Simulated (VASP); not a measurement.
# WS2 (R3m) in VASP: notebook, part 3 of 3

VASP 6.6.1.

### 5 G0W0 quasiparticle levels, PBE

File POSCAR:

```
WS2
1.0
    1.5790000000      0.9116360751      6.1633333333
   -1.5790000000      0.9116360751      6.1633333333
    0.0000000000     -1.8232721501      6.1633333333
W S
1 2
Direct
    0.0000000000      0.0000000000      0.0000000000
    0.5810000000      0.5810000000      0.5810000000
    0.7503000000      0.7503000000      0.7503000000
```

File INCAR.step1:

```
PREC = Accurate ; ENCUT = 450
EDIFF = 1E-8 ; ISMEAR = 0
SIGMA = 0.01 ; LREAL = F
LASPH = T ; NELM = 60
ALGO = Normal ; LWAVE = T
LCHARG = F ; GGA = PE
```

File INCAR.step2:

```
PREC = Accurate ; ENCUT = 450
EDIFF = 1E-8 ; ISMEAR = 0
SIGMA = 0.01 ; LREAL = F
LASPH = T ; NELM = 1
ALGO = Exact ; LWAVE = T
LCHARG = F ; GGA = PE
NBANDS = 28 ; LOPTICS = T
ISTART = 1
```

File INCAR.step3:

```
PREC = Accurate ; ENCUT = 450
EDIFF = 1E-8 ; ISMEAR = 0
SIGMA = 0.01 ; LREAL = F
LASPH = T ; ALGO = EVGW0
LWAVE = F ; LCHARG = F
GGA = PE ; NELMGW = 1
NBANDS = 28 ; ENCUTGW = 150
NOMEGA = 48 ; PRECFOCK = Fast
ISTART = 1 ; NBANDSGW = 21
```

File KPOINTS:

```
regular mesh
0
Gamma
  3 3 3
```

Potentials or basis: VASP PAW PBE potentials, release 64 (W_sv_GW, S_GW).

Started as:

```
> cat potpaw_PBE.64/W_sv_GW/POTCAR potpaw_PBE.64/S_GW/POTCAR > POTCAR
> cp INCAR.step1 INCAR
> mpirun -np 1 vasp_std > vasp.out
> cp INCAR.step2 INCAR
> mpirun -np 1 vasp_std > vasp.out
> cp INCAR.step3 INCAR
> mpirun -np 1 vasp_std > vasp.out
```

OUTCAR:

```text
PREC = Accurate
   ENCUT = 450
   EDIFF = 1E-8
   ISMEAR = 0
   LREAL = F
   LASPH = T
   GGA = PE
   NELMGW = 1
   ENCUTGW = 150
   PRECFOCK = Fast
   ISTART = 1

 Found      6 irreducible k-points:

 Following reciprocal coordinates:
            Coordinates               Weight
  0.000000  0.000000  0.000000      1.000000
  0.333333  0.000000  0.000000      6.000000
  0.333333  0.333333  0.000000      6.000000
 -0.333333  0.333333  0.000000      6.000000
  0.333333  0.333333  0.333333      2.000000
 -0.333333  0.333333  0.333333      6.000000
[... 52 lines left out ...]
   HFSCREENC=   0.0000 screening length for correlation (either q_TF or 0.3 A-1)
   ENCUTFOCK=  -1.0 apply spherical cutoff to Coloumb kernel
   IVDW    =     0    specifies the selected vdW correction
   LEPSILON=     F    determine dielectric tensor
   LRPA    =     F    only Hartree local field effects (RPA)
   LRPAFORCE           =     F    calculate RPA forces
   ENCUTGW             = 150.0    cutoff for response function in eV
   ENCUTGWSOFT         = 120.0    soft cutoff for Coulomb kernel in GW response function in eV
   ENCUTLF             =  -1.0    cutoff for local field effects
   NELMGW              =     1    number of iterations in solving QP/BSE equation
   NELMHF              =     1    number of iterations in the inner HF iteration
   NKREDLFX            =     1    NKREDLFY  =   1   NKREDLFZ  =   1
 non-spin polarized calculation
 Gauss-broadening in eV      SIGMA  =   0.01
  energy-cutoff  :      450.00
  volume of cell :       53.23
 maximum number of plane-waves:      1179
 NGX is ok and might be reduce to    48
  NGX = 24; NGY = 24; NGZ = 24
   NGX = 23   NGY = 23   NGZ = 23
 maximum number of plane-waves:       228

 QP shifts <psi_nk| G(iteration)W_0 |psi_nk>: iteration 1
 for sc-GW calculations column KS-energies equals QP-energies in previous step
 and V_xc(KS)=  KS-energies - (<T + V_ion + V_H > + <T+V_H+V_ion>^1  + <V_x>^1)

 k-point   1 :       0.0000    0.0000    0.0000
  band No.  KS-energies  QP-energies   sigma(KS)   V_xc(KS)     V^pw_x(r,r')   Z            occupation Imag(sigma)

      1     -66.6579     -67.8899     -24.9274     -22.6443     -38.6951       0.5396       2.0000       2.6141
      2     -30.9954     -32.2267     -23.2272     -21.3674     -31.8479       0.6620       2.0000       1.4638
      3     -30.7427     -31.8247     -23.2007     -21.5561     -31.8514       0.6579       2.0000       1.2888
      4     -30.7427     -31.8247     -23.2007     -21.5561     -31.8514       0.6579       2.0000       1.2888
      5      -7.8032      -8.0281     -13.7188     -13.4068     -21.7841       0.7210       2.0000       2.3649
      6      -5.8248      -5.9898     -14.1948     -13.9667     -21.6483       0.7233       2.0000       1.8490
[... 138 lines left out ...]
     20      16.7319      18.7827     -10.1482     -12.6499      -6.3916       0.8198       0.0000      -0.6371
     21      17.6433      19.5447      -9.5128     -11.8230      -5.7249       0.8230       0.0000      -0.6754
```

OUTCAR.step1:

```text
PREC = Accurate
   ENCUT = 450
   EDIFF = 1E-8
   ISMEAR = 0
   LREAL = F
[... 230 lines left out ...]
      0.00000      0.00000      0.00000         0.000000     -0.000000     -0.608860
      0.00000      0.00000     10.74269         0.000000      0.000000      0.317734
      0.00000      0.00000     13.87305         0.000000      0.000000      0.291126
 -----------------------------------------------------------------------------------
    total drift:                               -0.000000     -0.000000      0.000194

  FREE ENERGIE OF THE ION-ELECTRON SYSTEM (eV)
  ---------------------------------------------------
  free  energy   TOTEN  =       -25.5883415417 eV

  energy  without entropy=      -25.5883415417  energy(sigma->0) =      -25.58834154
```

OUTCAR.step2:

```text
PREC = Accurate
   ENCUT = 450
   EDIFF = 1E-8
   ISMEAR = 0
   LREAL = F
[... 613 lines left out ...]
     0.00000    20.97440    20.97440     8.81711     0.00000     0.00000    -0.00000
     1.08972    26.73769    26.73769     9.10818     0.00000     0.00000    -0.00000
     2.17945    -9.49449    -9.49449    10.28972     0.00000     0.00000    -0.00000
     3.26917    13.12765    13.12765     9.59030     0.00000     0.00000    -0.00000
     4.35890    -6.16423    -6.16423    13.33869    -0.00000     0.00000     0.00000
     5.44862     4.46184     4.46184    17.72658     0.00000     0.00000     0.00000
[... 92 lines left out ...]
   106.79303     0.94989     0.94989     0.95073    -0.00000    -0.00000    -0.00000
   107.88275     0.95094     0.95094     0.95177    -0.00000    -0.00000    -0.00000
```

Wall time 98 s (1 thread of AMD EPYC 9R45 (Zen 5), shared host); peak memory 0.37 GiB.

These settings aren't checked as converged: the numbers below hold their error.

Results:

* Band gap on the k mesh, mean-field level: 1.41 eV, indirect (least direct gap 1.88 eV)
* Quasiparticle gap: 2.30 eV
* Least direct quasiparticle gap: 2.84 eV

Caveat: the k mesh is coarse (spacing up to 0.77 Å⁻¹), so the values aren't converged; screening cutoff and mesh are small and nothing is extrapolated, so the quasiparticle values aren't converged; spin-orbit coupling is left out, which moves the levels of the heavy elements; an odd mesh through Γ misses points on the zone boundary, where band edges often lie.

### 6 G0W0 quasiparticle levels, PBE

POSCAR is that of step 5.

INCAR.step1 is that of step 5.

INCAR.step2: that of step 5 with these lines changed.

```diff
@@ -6,3 +6,3 @@
 LCHARG = F ; GGA = PE
-NBANDS = 28 ; LOPTICS = T
+NBANDS = 76 ; LOPTICS = T
 ISTART = 1
```

INCAR.step3: that of step 5 with these lines changed.

```diff
@@ -6,3 +6,3 @@
 GGA = PE ; NELMGW = 1
-NBANDS = 28 ; ENCUTGW = 150
+NBANDS = 76 ; ENCUTGW = 50
 NOMEGA = 48 ; PRECFOCK = Fast
```

KPOINTS is that of step 5.

Potentials or basis: VASP PAW PBE potentials, release 64 (W_sv_GW, S_GW).

Started as:

```
> cat potpaw_PBE.64/W_sv_GW/POTCAR potpaw_PBE.64/S_GW/POTCAR > POTCAR
> cp INCAR.step1 INCAR
> mpirun -np 1 vasp_std > vasp.out
> cp INCAR.step2 INCAR
> mpirun -np 1 vasp_std > vasp.out
> cp INCAR.step3 INCAR
> mpirun -np 1 vasp_std > vasp.out
```

OUTCAR:

```text
PREC = Accurate
   ENCUT = 450
   EDIFF = 1E-8
   ISMEAR = 0
   LREAL = F
   LASPH = T
   GGA = PE
   NELMGW = 1
   ENCUTGW = 50
   PRECFOCK = Fast
   ISTART = 1

 Found      6 irreducible k-points:

 Following reciprocal coordinates:
            Coordinates               Weight
  0.000000  0.000000  0.000000      1.000000
  0.333333  0.000000  0.000000      6.000000
  0.333333  0.333333  0.000000      6.000000
 -0.333333  0.333333  0.000000      6.000000
  0.333333  0.333333  0.333333      2.000000
 -0.333333  0.333333  0.333333      6.000000
   k-points           NKPTS =      6   k-points in BZ     NKDIM =     27   number of bands    NBANDS=     76
[... 54 lines left out ...]
   LEPSILON=     F    determine dielectric tensor
   LRPA    =     F    only Hartree local field effects (RPA)
   LRPAFORCE           =     F    calculate RPA forces
   ENCUTGW             =  50.0    cutoff for response function in eV
   ENCUTGWSOFT         =  40.0    soft cutoff for Coulomb kernel in GW response function in eV
   ENCUTLF             =  -1.0    cutoff for local field effects
   NELMGW              =     1    number of iterations in solving QP/BSE equation
   NELMHF              =     1    number of iterations in the inner HF iteration
   NKREDLFX            =     1    NKREDLFY  =   1   NKREDLFZ  =   1
 non-spin polarized calculation
 Gauss-broadening in eV      SIGMA  =   0.01
  energy-cutoff  :      450.00
  volume of cell :       53.23
 maximum number of plane-waves:      1179
 NGX is ok and might be reduce to    48
  NGX = 24; NGY = 24; NGZ = 24
   NGX = 23   NGY = 23   NGZ = 23
 maximum number of plane-waves:        45
 NGX is ok and might be reduce to    18

 QP shifts <psi_nk| G(iteration)W_0 |psi_nk>: iteration 1
 for sc-GW calculations column KS-energies equals QP-energies in previous step
 and V_xc(KS)=  KS-energies - (<T + V_ion + V_H > + <T+V_H+V_ion>^1  + <V_x>^1)

 k-point   1 :       0.0000    0.0000    0.0000
  band No.  KS-energies  QP-energies   sigma(KS)   V_xc(KS)     V^pw_x(r,r')   Z            occupation Imag(sigma)

      1     -66.6579     -69.5101     -27.1294     -22.6443     -38.6951       0.6359       2.0000       2.6146
      2     -30.9954     -32.4780     -23.4803     -21.3674     -31.8479       0.7017       2.0000       1.5843
      3     -30.7427     -32.1746     -23.6193     -21.5561     -31.8514       0.6940       2.0000       1.3175
      4     -30.7427     -32.1746     -23.6193     -21.5561     -31.8514       0.6940       2.0000       1.3175
      5      -7.8032      -8.2426     -14.0075     -13.4068     -21.7841       0.7315       2.0000       1.9690
      6      -5.8248      -6.2317     -14.5200     -13.9667     -21.6483       0.7353       2.0000       1.5666
[... 138 lines left out ...]
     20      16.7319      17.6849     -11.4677     -12.6499      -6.3916       0.8062       0.0000      -0.6235
     21      17.6433      18.4551     -10.8178     -11.8230      -5.7249       0.8076       0.0000      -0.6692
```

OUTCAR.step2:

```text
PREC = Accurate
   ENCUT = 450
   EDIFF = 1E-8
   ISMEAR = 0
   LREAL = F
[... 613 lines left out ...]
     0.00000    20.87607    20.87607     8.88497    -0.00000     0.00000     0.00000
     1.56263    41.45539    41.45539     9.53083    -0.00000     0.00000     0.00000
     3.12526    10.66787    10.66787    11.54343    -0.00000     0.00000     0.00000
     4.68789   -11.18477   -11.18477    11.58529     0.00000     0.00000    -0.00000
     6.25052     0.90834     0.90834     1.73002     0.00000     0.00000    -0.00000
     7.81315     1.12978     1.12978     4.99288     0.00000     0.00000    -0.00000
[... 92 lines left out ...]
   153.13778     0.97222     0.97222     0.97292    -0.00000    -0.00000     0.00000
   154.70041     0.97279     0.97279     0.97348    -0.00000    -0.00000     0.00000
```

It took 2.7 min on 1 thread of AMD EPYC 9R45 (Zen 5), shared host; peak memory 0.37 GiB.

These settings aren't checked as converged: the numbers below hold their error.

Results:

| Quantity | Value |
| --- | --- |
| Band gap on the k mesh, mean-field level | 1.41 eV, indirect (least direct gap 1.88 eV) |
| Quasiparticle gap | 2.14 eV |
| Least direct quasiparticle gap | 2.72 eV |

Caveat: the k mesh is coarse (spacing up to 0.77 Å⁻¹), so the values aren't converged; screening cutoff and mesh are small and nothing is extrapolated, so the quasiparticle values aren't converged; spin-orbit coupling is left out, which moves the levels of the heavy elements; an odd mesh through Γ misses points on the zone boundary, where band edges often lie.

### 7 For comparison

An earlier run on the cell as given: functional PBEsol; potentials or basis VASP PAW PBE potentials, release 64 (W_sv, S); cutoff 520 eV; k mesh 10 × 10 × 10; occupations fermi-dirac, width 0.05 eV; no spin polarisation.

* Pressure: -0.5 GPa
* Largest force: 0.602 eV/Å
* Band gap on the k mesh: 1.03 eV, indirect (least direct gap 2.24 eV)
